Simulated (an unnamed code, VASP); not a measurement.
# Cross-check of PmTe between VASP and the unnamed code, part 2 of 2

Wanted: the spread between two codes on one cell, functional and k mesh. The cell is invented: As first built, before any earlier steps moved the atoms or strained the cell (in the runner's words): it takes the PmS structure with some of its atoms replaced by other elements, volume scaled by an estimate. It may not be a known or stable phase. The cell is taken from a series of VASP runs on this material, whose earlier steps may have relaxed, scaled or displaced it; both programs get it as it stands. Valence electrons are named where the data sets of a main pair hold unlike numbers.

VASP 6.6.1 and the unnamed code.

So far: Starting point; VASP: relaxation of cell and atoms, PBE.

In doubt: a part-filled 4f shell, where there is one, can sit in one of many states, so energies may not be the lowest and differences between runs may mislead; derivatives with an open 4f shell can jump between states, which bears on forces and vibrations.

### 3. The unnamed code: relaxation of cell and atoms, PBE

Level of this step: the unnamed code beside VASP: Kohn-Sham DFT, plane waves, PBE (unnamed code).

The unnamed code runs on its default PAW (the set named soft_2) files.

The same cell, functional, mesh and smearing now go to the unnamed code, which takes its cutoff from its data sets.

input.yaml reads:

```yaml
crystal:
  lattice:
    - [0.0, 3.227521743, 3.227521743]
    - [3.227521743, 0.0, 3.227521743]
    - [3.227521743, 3.227521743, 0.0]
  atoms:
    - { symbol: Pm, position: [0.0, 0.0, 0.0], spin: 4.0 }
    - { symbol: Te, position: [0.5, 0.5, 0.5] }
hamiltonian:
  xc: pbe
  pseudopotentials: { kind: paw }
magnetization:
  spin_polarized: true
kpoints:
  mp_grid: { grid: [6, 6, 6] }
scf:
  occupations: { method: fermi_dirac, width: 0.05 }
relax:
  f_tol: 0.01
  max_steps: 60
  cell: { stress_tol: 0.05 }
output:
  forces: true
  stress: true
```

On the command line:

```bash
dft run input.yaml --threads 4 --pin off --max-ram 9216MiB --backend cpu --events-out ev --progress --plain --runs-dir out
```

Numbers of over 12 decimals in the logs are rounded to 6 here.

What it wrote:

```text
Warning: where an SCF of this run starts from atoms to list the orders of its open shells, Pm (site 0, from 0) starts with 4.20 μB on its 4f shell, in the place of the 4.00 μB that the deck gives it: an open f shell starts with all that it can hold by Hund's first rule. To start from spheres of the given moment, type scf.initial_density.shell_occupations: []
band count auto-derived: 24 (N_el = 31.0; filled up to band 16; 22 by the electrons, moments and atoms)
Engine: dft, aarch64-unknown-linux-gnu
Pseudopotentials: kind: paw
Pseudopotential: Pm, paw, valence charge 15, recommended cutoff 590 eV (normal), Pm.paw
Pseudopotential: Te, paw, valence charge 16, recommended cutoff 420 eV (normal), Te.paw
Functional definition: PBE
  parameter kappa = 0.804
  parameter beta = 0.066725
  exchange = pbe_x(kappa = kappa, mu = beta*pi^2/3)
  correlation = pbe_c(beta = beta)
Crystal: 2 atoms, lattice volume = 67.242 Å³
Basis set: ecut = 590 eV, 2133 PW (Γ), exchange–correlation on 90×90×90 points (8 copies of the dense FFT grid, shifted against one another)
Bands: 24, of which v1, the nominal top of the filled ones, is band 16 counted from 1 (15 counted from 0)
Symmetry: 48 space group operations
Space group: Fm-3m (ITA 225), of the structure as read, at distance tolerance 4.1e-5 Å
Magnetic group: BNS 225.116 (UNI 1618), of the structure as read, at distance tolerance 4.1e-5 Å
k-points: 16 of 216
Non-local potential: Pm, projectors of the file, l = 0: 3, l = 1: 3, l = 2: 3, l = 3: 4
Non-local potential: Te, projectors of the file, l = 0: 2, l = 1: 2, l = 2: 2, l = 3: 2
PAW form: soft (Blöchl's): semilocal exchange-correlation on the pseudo side does not see the compensation charge
PAW one-centre angular grid: Pm, 590 points (default); XC on 64 Gauss nodes
PAW one-centre angular grid: Te, 590 points (default); XC on 64 Gauss nodes
Initial density: superposition of atomic densities (chi_scale 0.1, normalization cell)
Starting moments: Σ|m| = 4 μB on 1 of 2 sites
Initial wavefunctions: pseudopotential atomic-orbital guess
Functional: x = pbe(κ = 0.804, μ = 0.219515), c = pbe(β = 0.066725)
iter 1 solved again at ethr=1.12e-3 eV; its pass at ethr=3.10e-3 eV (dr2=3.48e-1 eV) is discarded
SCF iter   1: F=—  HF=-14756.078946 eV  |F-HF|=—  |Δ(HF+E_count)|=         —  Δρ=4.12e-2 (↑4.12e-2 ↓9.40e-3)  dr2=3.49e-1  dr2_m=2.91e-1  M=4.633 μB ∫|m|=4.677 μB  β_m=0.30  ethr=1.12e-3  ⟨swp⟩=1.0  Hψ=4410  notcnv=0
Mixer restart at iter 1: flushing history
preconditioner: auto → Kerker (q_TF=auto, 2.398 Å⁻¹)  [metal: Δε(μ)=0.002 eV  Ē_g=5.645 eV  σ=0.050 eV  W_gap=0.01  n_scr=14 (ndim 8)  ℏωp=16.3 eV  f_vac=0.000  D(μ)=22.33/eV (n_scr^D=530)]
spin=Collinear: Kerker preconditioning applied to the charge; magnetization (m = ρ↑ − ρ↓) channel mixes plain (no charge-response kernel on spin).
SCF iter   2: F=—  HF=-14756.337123 eV  |F-HF|=—  |Δ(HF+E_count)|=         —  Δρ=6.28e-2 (↑6.28e-2 ↓7.37e-3)  dr2=3.26e-1  dr2_m=6.20e-1  M=4.674 μB ∫|m|=4.729 μB  β_m=0.30  ethr=1.12e-3  ⟨swp⟩=2.0  Hψ=959  notcnv=0
Mixer restart at iter 2: flushing history
SCF iter   3: F=—  HF=-14756.560287 eV  |F-HF|=—  |Δ(HF+E_count)|=   2.23e-1  Δρ=5.95e-2 (↑5.95e-2 ↓5.81e-3)  dr2=2.56e-1  dr2_m=5.47e-1  M=4.693 μB ∫|m|=4.760 μB  β_m=0.21  ethr=1.05e-3  ⟨swp⟩=2.0  Hψ=1081  notcnv=0
SCF iter   4: F=—  HF=-14756.948102 eV  |F-HF|=—  |Δ(HF+E_count)|=   3.88e-1  Δρ=9.81e-3 (↑9.81e-3 ↓2.84e-3)  dr2=5.32e-2  dr2_m=1.42e-2  M=4.765 μB ∫|m|=4.852 μB  β_m=0.42  ethr=8.26e-4  ⟨swp⟩=2.3  Hψ=1587  notcnv=0  defer=1
SCF iter   5: F=—  HF=-14757.021849 eV  |F-HF|=—  |Δ(HF+E_count)|=   7.37e-2  Δρ=2.44e-2 (↑2.44e-2 ↓1.73e-3)  dr2=3.30e-2  dr2_m=9.38e-2  M=4.856 μB ∫|m|=4.951 μB  β_m=0.71  ethr=1.72e-4  ⟨swp⟩=2.5  Hψ=1705  notcnv=0  defer=7
SCF iter   6: F=—  HF=-14757.049502 eV  |F-HF|=—  |Δ(HF+E_count)|=   2.77e-2  Δρ=5.42e-3 (↑5.42e-3 ↓1.19e-3)  dr2=8.70e-3  dr2_m=4.38e-3  M=4.907 μB ∫|m|=5.016 μB  β_m=0.78  ethr=1.07e-4  ⟨swp⟩=2.2  Hψ=1369  notcnv=0  defer=15
SCF iter   7: F=—  HF=-14757.040677 eV  |F-HF|=—  |Δ(HF+E_count)|=   8.83e-3  Δρ=1.69e-2 (↑1.69e-2 ↓8.94e-4)  dr2=7.10e-3  dr2_m=4.46e-2  M=4.919 μB ∫|m|=5.044 μB  β_m=0.89  ethr=2.81e-5  ⟨swp⟩=2.3  Hψ=1576  notcnv=0  defer=16  recentre
SCF iter   8: F=—  HF=-14757.050331 eV  |F-HF|=—  |Δ(HF+E_count)|=   9.65e-3  Δρ=1.69e-3 (↑1.69e-3 ↓4.45e-4)  dr2=1.23e-3  dr2_m=4.71e-4  M=4.902 μB ∫|m|=5.007 μB  β_m=0.81  ethr=2.29e-5  ⟨swp⟩=2.0  Hψ=1468  notcnv=0  defer=18
SCF iter   9: F=—  HF=-14757.051097 eV  |F-HF|=—  |Δ(HF+E_count)|=   7.66e-4  Δρ=1.23e-3 (↑1.23e-3 ↓2.00e-4)  dr2=8.21e-5  dr2_m=2.47e-4  M=4.907 μB ∫|m|=5.014 μB  β_m=0.90  ethr=3.97e-6  ⟨swp⟩=2.0  Hψ=1415  notcnv=0  defer=19
SCF iter  10: F=—  HF=-14757.051233 eV  |F-HF|=—  |Δ(HF+E_count)|=   1.36e-4  Δρ=1.20e-4 (↑1.20e-4 ↓3.64e-5)  dr2=6.23e-6  dr2_m=2.53e-6  M=4.910 μB ∫|m|=5.019 μB  β_m=0.95  ethr=2.65e-7  ⟨swp⟩=2.0  Hψ=1201  notcnv=0  defer=19
SCF iter  11: F=—  HF=-14758.346591 eV  |F-HF|=—  |Δ(HF+E_count)|=         —  Δρ=1.78e-1 (↑1.78e-1 ↓1.02e-4)  dr2=7.45e-1  dr2_m=4.89e0  M=4.903 μB ∫|m|=5.014 μB  β_m=1.00  ethr=2.01e-8  ⟨swp⟩=2.0  Hψ=1303  notcnv=0  defer=19
Mixer restart at iter 11: flushing history
SCF iter  12: F=—  HF=-14757.058553 eV  |F-HF|=—  |Δ(HF+E_count)|=    1.29e0  Δρ=5.53e-3 (↑5.53e-3 ↓1.82e-3)  dr2=2.96e-3  dr2_m=2.42e-3  M=4.895 μB ∫|m|=5.005 μB  β_m=0.95  ethr=1.61e-4  ⟨swp⟩=3.1  Hψ=1626  notcnv=0  defer=20
SCF iter  13: F=—  HF=-14757.059511 eV  |F-HF|=—  |Δ(HF+E_count)|=   9.58e-4  Δρ=1.14e-3 (↑1.14e-3 ↓2.58e-4)  dr2=3.81e-4  dr2_m=2.03e-4  M=4.889 μB ∫|m|=4.998 μB  β_m=0.93  ethr=9.54e-6  ⟨swp⟩=2.0  Hψ=1523  notcnv=0  defer=21
SCF iter  14: F=—  HF=-14757.059816 eV  |F-HF|=—  |Δ(HF+E_count)|=   3.05e-4  Δρ=3.55e-4 (↑3.55e-4 ↓8.22e-5)  dr2=6.92e-5  dr2_m=1.48e-5  M=4.887 μB ∫|m|=4.995 μB  β_m=0.96  ethr=1.23e-6  ⟨swp⟩=2.0  Hψ=1240  notcnv=0  defer=21
SCF iter  15: F=—  HF=-14757.059908 eV  |F-HF|=—  |Δ(HF+E_count)|=   9.16e-5  Δρ=1.21e-4 (↑1.21e-4 ↓4.07e-5)  dr2=1.04e-5  dr2_m=1.88e-6  M=4.884 μB ∫|m|=4.992 μB  β_m=0.98  ethr=2.23e-7  ⟨swp⟩=2.0  Hψ=1232  notcnv=0  defer=20
SCF iter  16: F=—  HF=-14757.059911 eV  |F-HF|=—  |Δ(HF+E_count)|=   3.38e-6  Δρ=5.76e-5 (↑5.76e-5 ↓1.51e-5)  dr2=2.45e-6  dr2_m=5.02e-7  M=4.883 μB ∫|m|=4.991 μB  β_m=0.99  ethr=3.37e-8  ⟨swp⟩=2.0  Hψ=1092  notcnv=0  defer=20
SCF iter  17: F=—  HF=-14757.059910 eV  |F-HF|=—  |Δ(HF+E_count)|=   9.73e-7  Δρ=3.86e-5 (↑3.86e-5 ↓4.27e-6)  dr2=7.14e-7  dr2_m=2.36e-7  M=4.883 μB ∫|m|=4.990 μB  β_m=1.00  ethr=7.91e-9  ⟨swp⟩=2.0  Hψ=1227  notcnv=0  defer=20
SCF iter  18: F=—  HF=-14757.059911 eV  |F-HF|=—  |Δ(HF+E_count)|=   7.62e-7  Δρ=1.17e-5 (↑1.17e-5 ↓2.07e-6)  dr2=7.34e-8  dr2_m=2.02e-8  M=4.883 μB ∫|m|=4.991 μB  β_m=1.00  ethr=2.30e-9  ⟨swp⟩=2.0  Hψ=1207  notcnv=0  defer=20
SCF iter  19: F=-14757.059911 eV  HF=-14757.059911 eV  |F-HF|=1.55e-9  |Δ(HF+E_count)|=   6.68e-8  Δρ=2.39e-6 (↑2.39e-6 ↓5.27e-7)  dr2=3.21e-9  dr2_m=9.04e-10  M=4.883 μB ∫|m|=4.991 μB  ethr=2.37e-10  ⟨swp⟩=2.2  Hψ=2508  notcnv=0
SCF 1 converged in 19 iterations: F = -14757.059911 eV  dr2 = 3.21e-9
  greatest PAW one-centre occupation: 0.998 electrons in one spin orbital (limit 2), on the Te atom at site 1 (counted from 0), in its partial waves of l = 2
relax step   1: F+E_penalty+E_count = -14757.05991077 eV  Δ(F+E_penalty+E_count) = +0.000e0 eV  max|allowed force component| = 2.054e-29 eV/Å  Δτ_max = 0.0000 Å  P = +0.555 GPa  Ω = 67.242 Å³  (19 SCF iters, dr2 threshold 1.00e-7 eV, accepted)
[...]
relax step   2: F+E_penalty+E_count = -14757.06153093 eV  Δ(F+E_penalty+E_count) = -1.620e-3 eV  max|allowed force component| = 9.466e-30 eV/Å  Δτ_max = 0.0000 Å  P = -0.073 GPa  Ω = 68.361 Å³  energy of the carried Pulay correction = -2.755e-5 eV  (7 SCF iters, dr2 threshold 2.00e-7 eV, accepted)
[...]
relax step   3: F+E_penalty+E_count = -14757.06156590 eV  Δ(F+E_penalty+E_count) = -3.497e-5 eV  max|allowed force component| = 1.496e-29 eV/Å  Δτ_max = 0.0000 Å  P = -0.002 GPa  Ω = 68.229 Å³  energy of the carried Pulay correction = -2.431e-5 eV  (7 SCF iters, dr2 threshold 1.34e-8 eV, accepted)
[...]
relax step   4: F+E_penalty+E_count = -14757.06159126 eV  Δ(F+E_penalty+E_count) = -2.536e-5 eV  max|allowed force component| = 1.076e-29 eV/Å  Δτ_max = 0.0000 Å  P = -0.002 GPa  Ω = 68.229 Å³  stress off target by 2.15e-3 GPa  SCF on the basis re-selected at this cell (its energy is not comparable with the rows above)  (8 SCF iters)
basis re-selected at this cell: Δ(F+E_penalty+E_count) = -2.536e-5 eV, ΔP = +0.000 GPa vs the last step (what re-selecting the basis moved, of the pressure what is left beyond the Pulay correction that the steps carried, after the strain that the cell walked since its last selection, with what the two solves' SCF thresholds leave and, on support functions, any second-order correction that the steps lacked; it is no m [...]
SCF converged after 8 iterations
Magnetization: 4.8908 μB (17.9454 up, 13.0546 down)
Absolute magnetization: 4.9991 μB (∫|ρ↑−ρ↓|, with the PAW one-centre terms)
Spin contamination: 0.0107 ħ² per cell (⟨S²⟩ above its minimum at these occupations)
Per-site moments (μB) at R_I (Å): [(4.674383, 1.337837), (-0.050465, 1.337837)]
Free energy (F): -14757.061591 eV
Harris-Foulkes:  -14757.061591 eV  (|F-HF|=7.28e-12)
Internal energy: -14756.990810 eV  (E = F + TS)
E sigma→0 (E₀):  -14757.026201 eV
Entropy (-TS):   -0.070781 eV (-35.391 meV/atom)
Fermi energy:    10.810821 eV
--- Per-component energies (eV) ---
  E_band       = -270.908978
  E_kinetic    = 523.847028
  E_local      = -2725.382664  (includes V_loc(G=0)·N_el)
  E_nonlocal   = 209.767968
  E_hartree    = 1310.526251
  E_xc         = -680.889889
  E_vxc        = -299.539354  (∫ρ·V_xc dr)
  E_paw        = -10366.384581  (= ΣΔE_a, less E_core_relax)
  E_vpaw       = -600.653963  (= ΣTr[D̂ρ^β], less what the cores' own moments, if any, meet on the grid)
  E_core_relax = -0.032854  (the energy of the cores' relaxation)
  E_aug_tail   = -0.000362  (compensation charges beyond the density's cutoff)
  E_ewald      = -3028.441707
  E_smearing   = -0.070781  (= −TS)
  E_closure    = -0.000000  (closes the sum)
  Σ components = -14757.061591   (vs F -14757.061591, Δ=0.00e0)
--- Forces (eV/Å), atoms counted from 1 ---
  atom   1  Pm    -0.00000000     0.00000000     0.00000000
  atom   2  Te     0.00000000    -0.00000000     0.00000000
  max |Σ_I F_I| component: 2.16e-29 eV/Å
--- Stress (GPa, compression-positive) ---
       -0.002147      -0.000000      -0.000000
       -0.000000      -0.002147      -0.000000
       -0.000000      -0.000000      -0.002147
  P = ⅓ Tr σ = -0.0021 GPa (-0.021 kbar)
--- Relaxed structure (3 steps of the walk, 3 accepted, 1 SCFs on fresh bases) ---
  F+E_penalty+E_count = -14757.06159126 eV   max|allowed force component| = 1.076e-29 eV/Å   (the final SCF, on the basis selected at the relaxed cell)
  cell:  # Å, volume = 68.2287 Å³
    - [0, 3.243240, 3.243240]
    - [3.243240, 0, 3.243240]
    - [3.243240, 3.243240, 0]
  atoms:
    - { symbol: Pm, position: [0, 0, 0] }
    - { symbol: Te, position: [0.5, 0.5, 0.5] }
```

It took 8.9 s on 4 threads of Arm Neoverse V1, shared host; peak memory 0.62 GiB.

### 4. Comparison

Known differences besides the potentials themselves: both relaxations stop at a tolerance, which leaves soft axes loose, and VASP keeps its plane-wave basis; the data sets hold 31 valence electrons in the unnamed code (on its default PAW (the set named soft_2) files) and 21 in VASP; the cutoff is 590 eV in the unnamed code and 450 eV in VASP; VASP leaves aspherical gradient terms in its spheres out (LASPH is not set), the unnamed code keeps them; the unnamed code adds a Pulay correction to the stress that steers its cell, VASP none; site moments are counted in spheres of each program's own size. Total energies have different zeros and are not compared.

The two programs side by side:

| quantity | unnamed code | VASP | difference |
| --- | --- | --- | --- |
| volume (Å³) | 68.23 | 67.24 | +1.47 % |
| edge a after relaxation, in the typed setting (Å) | 4.587 | 4.564 | +0.49 % |
| total moment (μB) | 4.89 | 4.91 | -0.02 |
| moment on Pm1 (μB) | 4.67 | 4.57 | +0.11 |
| moment on Te2 (μB) | -0.05 | -0.06 | +0.01 |

The walks stopped with 0.00 GPa left in the unnamed code and 0.04 GPa in VASP; each walk ends within a tolerance, so the volume difference is uncertain by about these residues over the bulk modulus, most in soft cells.

A further unnamed-code single point at VASP's end cell gives 0.51 GPa where VASP has 0.04 GPa.

### 5. Results

| Item | Value |
| --- | --- |
| difference in volume (relaxation of cell and atoms, PBE) | 1.5 % |

In words: The difference in volume is 1.5 % (relaxation of cell and atoms, PBE), beyond the 1.2 % picked in this series as the mark of a large difference, as far as the stopping tolerances let one tell. The data sets hold unlike numbers of valence electrons (31 in the unnamed code and 21 in VASP), so part of the differences may come from the potentials. A pressure difference of 0.47 GPa at VASP's end cell goes with 1.5 % of volume, which implies a bulk modulus near 35 GPa: the cell is soft, so a small pressure moves it far. Such differences can come from data sets, numerical settings and the points named under the comparisons, not from the functional's error against experiment.

### Rerun: too few bands and LASPH was left off

The run discussed here is shown in an earlier part, not in this one.

The log of VASP's cell relaxation of PmTe at PBE with 33.62 Å³ of cell an atom has this warning:

```text
 -----------------------------------------------------------------------------
|                                                                             |
|           W    W    AA    RRRRR   N    N  II  N    N   GGGG   !!!           |
|           W    W   A  A   R    R  NN   N  II  NN   N  G    G  !!!           |
|           W    W  A    A  R    R  N N  N  II  N N  N  G       !!!           |
|           W WW W  AAAAAA  RRRRR   N  N N  II  N  N N  G  GGG   !            |
|           WW  WW  A    A  R   R   N   NN  II  N   NN  G    G                |
|           W    W  A    A  R    R  N    N  II  N    N   GGGG   !!!           |
|                                                                             |
|     Your highest band is occupied at some k-points! Unless you are          |
|     performing a calculation for an insulator or semiconductor, without     |
|     unoccupied bands, you have included TOO FEW BANDS!! Please increase     |
|     the parameter NBANDS in file INCAR to ensure that the highest band      |
|     is unoccupied at all k-points. It is always recommended to include      |
|     a few unoccupied bands to accelerate the convergence of                 |
|     molecular-dynamics runs (even for insulators or semiconductors),        |
|     since the presence of unoccupied bands improves wavefunction            |
|     prediction and helps to suppress 'band-crossings'.                      |
|                                                                             |
 -----------------------------------------------------------------------------
```

With 16 bands, the top one's occupation isn't zero at some k points. With no empty band above it, the run can't tell whether further states should be occupied. If they should, the Fermi level and all that follows from it are off.

The input of the same run doesn't set LASPH, which is off by default. Inside the PAW spheres, exchange and correlation then miss part of what the density's non-spherical shape contributes. That usually matters most for d and f shells, such as those of Pm, and VASP doesn't warn of it.

The rerun has more bands and turns LASPH on. Changes to INCAR:

```diff
+NBANDS = 32
+LASPH = .TRUE.
```

The runs of the test:

| run | bands | LASPH | volume (Å³/atom) | moment of the cell (μB) | largest atomic moment (μB) |
| --- | --- | --- | --- | --- | --- |
| first run | 16 | off | 33.621 | 4.914 | 4.568 |
| the same again | 16 | off | 33.621 | 4.915 | 4.568 |
| test | 24 | on | 33.621 | 4.907 | 4.558 |
| rerun | 32 | on | 33.621 | 4.907 | 4.558 |

Each relaxation met its threshold at the first step and kept the given cell, so the cell itself isn't tested. The warning on the bands is gone from the rerun's log. The first run was on 4 MPI ranks of Intel Xeon 6975P-C (Granite Rapids), shared host. The new runs used another build of VASP 6.6.1, on 4 MPI ranks of AMD EPYC (Zen 3) in a virtual machine, shared host.

The moment of the cell goes from 4.914 to 4.907 μB (-0.1 %) and the largest atomic moment goes from 4.568 to 4.558 μB (-0.2 %). The other numbers above are still those of the first settings.

Beside the unnamed code, whose run is unchanged (differences are the unnamed code less VASP):

| quantity | unnamed code | VASP, first | VASP, rerun | difference, first | difference, rerun |
| --- | --- | --- | --- | --- | --- |
| volume (Å³/atom), the unnamed code on PAW | 34.114 | 33.621 | 33.621 | +0.494 | +0.494 |
| moment of the cell (μB), the unnamed code on PAW | 4.891 | 4.914 | 4.907 | -0.023 | -0.016 |

[Lines on the potential files, build, host, timing and source positions are cut from VASP's logs without a mark.]

[Logs are printed without paths, hosts, clocks, repeated set-up lines and the standing remarks that a program may print on its own settings, such as how far it seeks lower states.]

[Hosts, paths, dates, database ids (printed as entryN), source tags and the programs' standing remarks are cut or masked in the printed files.]

[VASP runs that did not converge can be left out without a line of their own.]
